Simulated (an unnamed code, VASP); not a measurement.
# WS2 in two plane-wave programs, part 2 of 2

One calculation is typed for both programs; each brings its own data sets. How far apart do they land? The cell is taken from a series of runs on this material, whose earlier steps may have relaxed, scaled, displaced or heated it; both programs get it as it stands.

VASP 6.6.1 and the unnamed code.

So far: The starting structure; the unnamed code: G0W0 gap, PBE.

### Step 3. VASP: G0W0 gap, PBE

Level of this step: G0W0 on PBE, no spin polarisation; plane waves and PAW (W_sv_GW, S_GW) (VASP).

The same cell, functional and mesh now go to VASP, with its own data sets.

Lines of VASP's logs that name or quote its potential files are left out.

The run reads the wave functions of an earlier VASP run, which isn't shown here.

INCAR

```
SYSTEM = WS2
PREC = Accurate
ENCUT = 340
ISMEAR = 0
SIGMA = 0.01
LREAL = .FALSE.
GGA = PE
NBANDS = 448
LASPH = .TRUE.
ALGO = EVGW0
NELMGW = 1
ENCUTGW = 80
NOMEGA = 64
PRECFOCK = Fast
NBANDSGW = 32
LWAVE = .FALSE.
LCHARG = .FALSE.
```

POSCAR

```
WS2
1.0
    3.1876840329      0.0000000000      0.0000000000
   -1.5938420165      2.7606153518      0.0000000000
    0.0000000000      0.0000000000     29.5000000000
W S
1 2
Direct
    0.3333333333      0.6666666667      0.5000000000
    0.6666666667      0.3333333333      0.5532708694
    0.6666666667      0.3333333333      0.4467291306
```

KPOINTS

```
Automatic mesh
0
Gamma
12 12 1
0 0 0
```

The projector-augmented-wave data sets are W_sv_GW and S_GW (PBE family, release 64).

The run is started by

```bash
$ mpirun -np 16 vasp_std
```

Numbers of over 12 decimals in the logs are rounded to 6 here.

What it wrote:

```text
[banner, memory and clock lines left out]
running   16 mpi-ranks, on    1 nodes
 distrk:  each k-point on   16 cores,    1 groups
 distr:  one band on    1 cores,   16 groups

 POSCAR found type information on POSCAR W S
 POSCAR found :  2 types and       3 ions
|                                                                             |
|           W    W    AA    RRRRR   N    N  II  N    N   GGGG   !!!           |
|           W    W   A  A   R    R  NN   N  II  NN   N  G    G  !!!           |
|           W    W  A    A  R    R  N N  N  II  N N  N  G       !!!           |
|           W WW W  AAAAAA  RRRRR   N  N N  II  N  N N  G  GGG   !            |
|           WW  WW  A    A  R   R   N   NN  II  N   NN  G    G                |
|           W    W  A    A  R    R  N    N  II  N    N   GGGG   !!!           |
|                                                                             |
|     For optimal performance we recommend to set                             |
|       NCORE = 2 up to number-of-cores-per-socket                            |
|     NCORE specifies how many cores store one orbital (NPAR=cpu/NCORE).      |
|     This setting can greatly improve the performance of VASP for DFT.       |
|     The default, NCORE=1 might be grossly inefficient on modern             |
|     multi-core architectures or massively parallel machines. Do your [...]  |
|     Unfortunately you need to use the default for GW and RPA                |
|     calculations (for HF NCORE is supported but not extensively tested      |
|     yet).                                                                   |
|                                                                             |

|                                                                             |
|           W    W    AA    RRRRR   N    N  II  N    N   GGGG   !!!           |
|           W    W   A  A   R    R  NN   N  II  NN   N  G    G  !!!           |
|           W    W  A    A  R    R  N N  N  II  N N  N  G       !!!           |
|           W WW W  AAAAAA  RRRRR   N  N N  II  N  N N  G  GGG   !            |
|           WW  WW  A    A  R   R   N   NN  II  N   NN  G    G                |
|           W    W  A    A  R    R  N    N  II  N    N   GGGG   !!!           |
|                                                                             |
|     The default for ENCUTGWSOFT is different in this version of VASP.       |
|     please manually set ENCUTGWSOFT =80 in the INCAR file.                  |
|                                                                             |

 LDA part: xc-table for (Slater+PW92), standard interpolation
 found WAVECAR, reading the header
 POSCAR, INCAR and KPOINTS ok, starting setup
 FFT: planning ... GRIDC
 FFT: planning ... GRID_SOFT
 FFT: planning ... GRID
 reading WAVECAR
 the WAVECAR file was read successfully
 initial charge from wavefunction

 The Fermi energy was updated, please check that it is located mid-gap
 values below the HOMO (VB) or above the LUMO (CB) will cause erroneous energies
 E-fermi :  -2.1625

 calculate exact exchange contribution
 the WAVEDER file was read successfully
energies w=
    0.000    0.000    0.798    0.000    1.595    0.000    2.388    0.000
    3.176    0.000    3.958    0.000    4.732    0.000    5.498    0.000
    6.254    0.000    7.001    0.000    7.738    0.000    8.465    0.000
    9.182    0.000    9.890    0.000   10.588    0.000   11.279    0.000
   11.962    0.000   12.639    0.000   13.310    0.000   13.978    0.000
   14.642    0.000   15.304    0.000   15.965    0.000   16.628    0.000
   17.293    0.000   17.962    0.000   18.636    0.000   19.318    0.000
   20.010    0.000   20.712    0.000   21.428    0.000   22.161    0.000
   22.911    0.000   23.683    0.000   24.479    0.000   25.303    0.000
   26.159    0.000   27.051    0.000   27.984    0.000   28.964    0.000
   29.997    0.000   31.089    0.000   32.251    0.000   33.492    0.000
   34.822    0.000   36.257    0.000   37.812    0.000   39.507    0.000
   41.366    0.000   43.418    0.000   45.698    0.000   48.253    0.000
   51.138    0.000   54.426    0.000   58.213    0.000   62.625    0.000
   67.834    0.000   74.080    0.000   81.707    0.000   91.226    0.000
  103.436    0.000  119.648    0.000  142.185    0.000  175.593    0.000
 responsefunction array rank=     448
 LDA part: xc-table for (Slater+PW92), standard interpolation

 allocating   4 responsefunctions rank=   448
 shmem allocating  64 responsefunctions rank=   448
 response function shared by NCSHMEM nodes    1
 Doing            4  frequencies on each core in blocks of           64
NQ=   1    0.0000    0.0000    0.0000,
|.........|.........|.........|.........|.........|.........|.........|.........
 performed       2173000 updates of chi_q(r,r)
 total number of BLAS operations       3081.74 Gflops
NQ=   2    0.0833   -0.0000    0.0000,
|.........|.........|.........|.........|.........|.........|.........|.........
 performed       6382000 updates of chi_q(r,r)
 total number of BLAS operations       9250.08 Gflops
NQ=   3    0.1667   -0.0000    0.0000,
|.........|.........|.........|.........|.........|.........|.........|.........
 performed      10591000 updates of chi_q(r,r)
 total number of BLAS operations      15710.04 Gflops
NQ=   4    0.2500   -0.0000    0.0000,
|.........|.........|.........|.........|.........|.........|.........|.........
 performed      14800000 updates of chi_q(r,r)
 total number of BLAS operations      22111.13 Gflops
NQ=   5    0.3333    0.0000    0.0000,
|.........|.........|.........|.........|.........|.........|.........|.........
 performed      19009000 updates of chi_q(r,r)
 total number of BLAS operations      28164.72 Gflops
NQ=   6    0.4167    0.0000    0.0000,
|.........|.........|.........|.........|.........|.........|.........|.........
 performed      23218000 updates of chi_q(r,r)
 total number of BLAS operations      34333.07 Gflops
NQ=   7    0.5000   -0.0000    0.0000,
|.........|.........|.........|.........|.........|.........|.........|.........
 performed      26394000 updates of chi_q(r,r)
 total number of BLAS operations      38945.36 Gflops
NQ=   8    0.0833    0.0833    0.0000,
|.........|.........|.........|.........|.........|.........|.........|.........
 performed      30947000 updates of chi_q(r,r)
 total number of BLAS operations      45711.79 Gflops
NQ=   9    0.1667    0.0833    0.0000,
|.........|.........|.........|.........|.........|.........|.........|.........
 performed      36704000 updates of chi_q(r,r)
 total number of BLAS operations      54387.33 Gflops
NQ=  10    0.2500    0.0833    0.0000,
|.........|.........|.........|.........|.........|.........|.........|.........
 performed      42461000 updates of chi_q(r,r)
 total number of BLAS operations      62628.67 Gflops
NQ=  11    0.3333    0.0833    0.0000,
|.........|.........|.........|.........|.........|.........|.........|.........
 performed      48218000 updates of chi_q(r,r)
 total number of BLAS operations      70676.33 Gflops
NQ=  12    0.4167    0.0833    0.0000,
|.........|.........|.........|.........|.........|.........|.........|.........
 performed      53975000 updates of chi_q(r,r)
 total number of BLAS operations      78878.75 Gflops
NQ=  13    0.1667    0.1667    0.0000,
|.........|.........|.........|.........|.........|.........|.........|.........
 performed      58528000 updates of chi_q(r,r)
 total number of BLAS operations      85061.75 Gflops
NQ=  14    0.2500    0.1667    0.0000,
|.........|.........|.........|.........|.........|.........|.........|.........
 performed      64285000 updates of chi_q(r,r)
 total number of BLAS operations      93303.09 Gflops
NQ=  15    0.3333    0.1667    0.0000,
|.........|.........|.........|.........|.........|.........|.........|.........
 performed      70042000 updates of chi_q(r,r)
 total number of BLAS operations     101273.92 Gflops
NQ=  16    0.4167    0.1667    0.0000,
|.........|.........|.........|.........|.........|.........|.........|.........
 performed      74595000 updates of chi_q(r,r)
 total number of BLAS operations     107760.72 Gflops
NQ=  17    0.2500    0.2500    0.0000,
|.........|.........|.........|.........|.........|.........|.........|.........
 performed      79148000 updates of chi_q(r,r)
 total number of BLAS operations     113943.72 Gflops
NQ=  18    0.3333    0.2500    0.0000,
|.........|.........|.........|.........|.........|.........|.........|.........
 performed      84905000 updates of chi_q(r,r)
 total number of BLAS operations     121350.10 Gflops
NQ=  19    0.3333    0.3333    0.0000,
|.........|.........|.........|.........|.........|.........|.........|.........
 performed      87565000 updates of chi_q(r,r)
 total number of BLAS operations     124790.11 Gflops
 resolving degeneracies of screened two electron integrals

 calculate QP shifts <psi_nk| G(iteration)W_0 |psi_nk>: iteration 1
 entering main loop
```

Parts of OUTCAR (step 3):

```text
ion  position               nearest neighbor table
   1  0.333  0.667  0.500-   2 2.42   3 2.42   2 2.42   3 2.42   2 2.42   3 2.42
   2  0.667  0.333  0.553-   1 2.42   1 2.42   1 2.42
   3  0.667  0.333  0.447-   1 2.42   1 2.42   1 2.42

  LATTYP: Found a hexagonal cell.
 ALAT       =     3.1876840329
 C/A-ratio  =     9.2543676524

 Subroutine GETGRP returns: Found 12 space group operations
 (whereof 12 operations were pure point group operations)

The static configuration has the point symmetry D_3h.

 Found     19 irreducible k-points:

   k-points           NKPTS =     19   k-points in BZ     NKDIM =    144   number of bands    NBANDS=    448

   dimension x,y,z NGX =    20 NGY =   20 NGZ =  180
   dimension x,y,z NGXF=    40 NGYF=   40 NGZF=  360

   ENCUT  =  340.0 eV  24.99 Ry    5.00 a.u.   4.79  4.79 44.35*2*pi/ulx,y,z

   NELECT =      26.0000    total number of electrons

  energy-cutoff  :      340.00
  volume of cell :      259.60
      direct lattice vectors                 reciprocal lattice vectors
     3.187684033  0.000000000  0.000000000     0.313707378  0.181119039  0.000000000
    -1.593842017  2.760615352  0.000000000     0.000000000  0.362238078  0.000000000
     0.000000000  0.000000000 29.500000000     0.000000000  0.000000000  0.033898305

 k-points in reciprocal lattice and weights: Automatic mesh
   0.00000000  0.00000000  0.00000000       0.007
   0.08333333 -0.00000000  0.00000000       0.042
   0.16666667 -0.00000000  0.00000000       0.042
   0.25000000 -0.00000000  0.00000000       0.042
   0.33333333  0.00000000  0.00000000       0.042
   0.41666667  0.00000000  0.00000000       0.042
   0.50000000 -0.00000000  0.00000000       0.021
   0.08333333  0.08333333  0.00000000       0.042
   0.16666667  0.08333333  0.00000000       0.083
[...]
0.33333333  0.25000000  0.00000000       0.083
   0.33333333  0.33333333  0.00000000       0.014

 E-fermi :  -2.1625

 QP shifts <psi_nk| G(iteration)W_0 |psi_nk>: iteration 1
 for sc-GW calculations column KS-energies equals QP-energies in previous step
 and V_xc(KS)=  KS-energies - (<T + V_ion + V_H > + <T+V_H+V_ion>^1  + <V_x>^1)
 k-point   1 :       0.0000    0.0000    0.0000
  band No.  KS-energies  QP-energies   sigma(KS)   V_xc(KS)     V^pw_x(r,r')   Z            occupation Imag(sigma)
    ...
     10      -5.1642      -5.8853     -13.3246     -12.3675     -15.5655       0.7534       2.0000       0.3325
     11      -4.6797      -5.0438     -15.6030     -15.1222     -17.0679       0.7572       2.0000       0.2341
     12      -4.6797      -5.0438     -15.6030     -15.1222     -17.0679       0.7572       2.0000       0.2341
     13      -3.1043      -3.4446     -14.5223     -14.0757     -15.1457       0.7618       2.0000       0.1683
     14      -0.1959       0.6918     -13.7180     -14.8845     -10.2524       0.7610       0.0000      -0.2779
     15      -0.1959       0.6918     -13.7180     -14.8845     -10.2524       0.7610       0.0000      -0.2779
     16      -0.0483       0.7954     -13.8057     -14.9262     -10.4583       0.7529       0.0000      -0.3077
     17      -0.0483       0.7954     -13.8057     -14.9262     -10.4583       0.7529       0.0000      -0.3077
    ...

 k-point   2 :       0.0833   -0.0000    0.0000
  band No.  KS-energies  QP-energies   sigma(KS)   V_xc(KS)     V^pw_x(r,r')   Z            occupation Imag(sigma)
    ...
     10      -5.5649      -6.1743     -14.1818     -13.3706     -16.3346       0.7512       2.0000       0.3373
     11      -4.8578      -5.2372     -15.5356     -15.0337     -17.0863       0.7560       2.0000       0.2459
     12      -4.4779      -4.9823     -14.5909     -13.9247     -16.3110       0.7572       2.0000       0.2506
     13      -3.1628      -3.4946     -14.6646     -14.2282     -15.3281       0.7603       2.0000       0.1715
     14      -0.3229       0.4769     -13.3407     -14.3949     -10.0716       0.7586       0.0000      -0.2866
     15      -0.2946       0.5877     -13.6356     -14.7893     -10.1444       0.7648       0.0000      -0.2730
     16      -0.1490       0.6872     -13.8133     -14.9225     -10.4943       0.7538       0.0000      -0.2994
     17       0.0153       0.9230     -13.8212     -15.0166     -10.2621       0.7594       0.0000      -0.2936
    ...

 k-point   3 :       0.1667   -0.0000    0.0000
  band No.  KS-energies  QP-energies   sigma(KS)   V_xc(KS)     V^pw_x(r,r')   Z            occupation Imag(sigma)
    ...
     10      -5.4865      -5.9261     -15.2494     -14.6635     -17.2828       0.7503       2.0000       0.3184
     11      -5.2733      -5.6865     -15.4092     -14.8605     -17.1764       0.7531       2.0000       0.2752
     12      -4.4654      -5.0526     -14.0255     -13.2492     -15.9550       0.7564       2.0000       0.2687
     13      -3.4256      -3.7496     -14.9094     -14.4818     -15.7124       0.7577       2.0000       0.1877
     14      -0.7127       0.0301     -12.8650     -13.8369      -9.6725       0.7643       0.0000      -0.2643
     15      -0.3671       0.4579     -13.9008     -14.9923     -10.6140       0.7558       0.0000      -0.2844
     16      -0.2797       0.5970     -13.5198     -14.6601      -9.9447       0.7688       0.0000      -0.2755
     17       0.5008       1.4530     -14.0271     -15.2861     -10.2482       0.7563       0.0000      -0.3314
    ...

 k-point   4 :       0.2500   -0.0000    0.0000
  band No.  KS-energies  QP-energies   sigma(KS)   V_xc(KS)     V^pw_x(r,r')   Z            occupation Imag(sigma)
    ...
     10      -5.7346      -6.1816     -15.3029     -14.7061     -17.3280       0.7490       2.0000       0.3113
     11      -5.0705      -5.5189     -15.1426     -14.5470     -17.0609       0.7529       2.0000       0.2884
     12      -4.7107      -5.3287     -13.9217     -13.1000     -16.0102       0.7521       2.0000       0.2954
     13      -3.9135      -4.2605     -14.8596     -14.4015     -15.8551       0.7574       2.0000       0.2170
     14      -0.7584      -0.0187     -12.9888     -13.9569      -9.7298       0.7641       0.0000      -0.2671
     15      -0.5336       0.2942     -14.1820     -15.2769     -10.8351       0.7562       0.0000      -0.2790
     16       0.0737       0.9444     -13.3413     -14.4725      -9.6408       0.7697       0.0000      -0.2941
     17       1.0048       1.9966     -14.1850     -15.5038     -10.1843       0.7521       0.0000      -0.3753
    ...

[... 4 further parts left out ...]
```

### Step 4. Side by side

Known differences besides the potentials themselves: fixed occupations in the unnamed code, narrow Gaussian smearing in VASP; the unnamed code cuts the interaction across the vacuum, VASP repeats the sheet without a dipole correction; the cutoff is 420 eV in the unnamed code and 340 eV in VASP; the unnamed code integrates over frequency by contour deformation, VASP on a grid of NOMEGA points; the unnamed code's G0W0 levels solve the quasiparticle equation, VASP's are linearised. Total energies have different zeros and are not compared.

Both answers:

| quantity | unnamed code | VASP | difference |
| --- | --- | --- | --- |
| G0W0 gap on the mesh (eV) | 2.61 | 2.81 | -0.20 |
| Kohn-Sham gap under it (eV) | 1.81 | 1.81 | 0.00 |

Where the cell holds vacuum, a pressure given here is an average over it and none of the material.

### Step 5. Summary of results

| Property | Result |
| --- | --- |
| difference in G0W0 gap on the mesh (G0W0 gap, PBE) | -0.20 eV |

What this shows: The difference in G0W0 gap on the mesh is -0.20 eV (G0W0 gap, PBE). What causes the difference of the G0W0 gap, PBE pair stays open here. How closely two codes agree says nothing of how well the functional describes the real material.

### Correction: the frequency grid was too coarse

The frequency grid of VASP's run of step 3 drew no warning, which doesn't mean that it is fine enough. With NOMEGA = 64 and the range left to VASP, the grid reaches 176 eV, and near 10 eV its points lie 0.70 eV apart. Unless CSHIFT is set, fewer frequencies also mean a wider broadening of the response, and a wide broadening shifts the quasiparticle levels.

The rerun takes more frequencies, sets the end of the grid's dense part (OMEGAMAX), and fixes CSHIFT so that grid and broadening can be tested one at a time. After a fresh ground state and empty bands, the GW step runs with these changes:

```diff
-NOMEGA = 64
+NOMEGA = 384
+MAXMEM = 1400
+OMEGAMAX = 30
+CSHIFT = 0.2
```

MAXMEM only caps each rank's memory. One finer run alone wouldn't show convergence, so it is part of a series:

| run | NOMEGA | OMEGAMAX (eV) | CSHIFT (eV) | spacing near 10 eV (eV) | gap (eV) |
| --- | --- | --- | --- | --- | --- |
| first run | 64 | default | default | 0.70 | 2.813 |
| the same again | 64 | default | default | 0.70 | 2.813 |
| test | 192 | 30 | 0.4 | 0.29 | 2.692 |
| test | 192 | 30 | 0.2 | 0.29 | 2.683 |
| rerun | 384 | 30 | 0.2 | 0.15 | 2.677 |

Doubling the grid from 192 to 384 points moves the gap by 6 meV. Halving the broadening from 0.4 to 0.2 eV moves it by 9 meV. So the frequency integration is now good to about 0.02 eV. The first run was on 16 MPI ranks of Intel Xeon 6975P-C (Granite Rapids), shared host. The new runs used another build of VASP 6.6.1, on 32 MPI ranks of AMD EPYC (Zen 3) in a virtual machine, shared host.

The quasiparticle gap on this mesh is 2.68 eV, not 2.81 eV: the first grid put it 0.14 eV (5 %) too high. The GW correction to the starting gap is +0.87 eV in place of +1.01 eV. Any other number that rests on VASP's first quasiparticle levels is still that of the coarse grid. The reruns keep the bands, response cutoff and k mesh of the first, so they say nothing about convergence in those.

Beside the unnamed code, whose run is unchanged:

| quantity (eV) | unnamed code | VASP, first | VASP, rerun | difference, first | difference, rerun |
| --- | --- | --- | --- | --- | --- |
| G0W0 gap | 2.61 | 2.81 | 2.68 | -0.20 | -0.07 |

The two programs' G0W0 gaps were 0.20 eV apart, and now are 0.07 eV apart. Most of the first difference came from VASP's frequency grid.

[Lines on the potential files, build, host, timing and source positions are cut from VASP's logs without a mark.]

[Logs are printed without paths, hosts, clocks, repeated set-up lines and the standing remarks that a program may print on its own settings, such as how far it seeks lower states.]

[Hosts, paths, dates, database ids (printed as entryN), source tags and the programs' standing remarks are cut or masked in the printed files.]

[VASP runs that did not converge can be left out without a line of their own.]
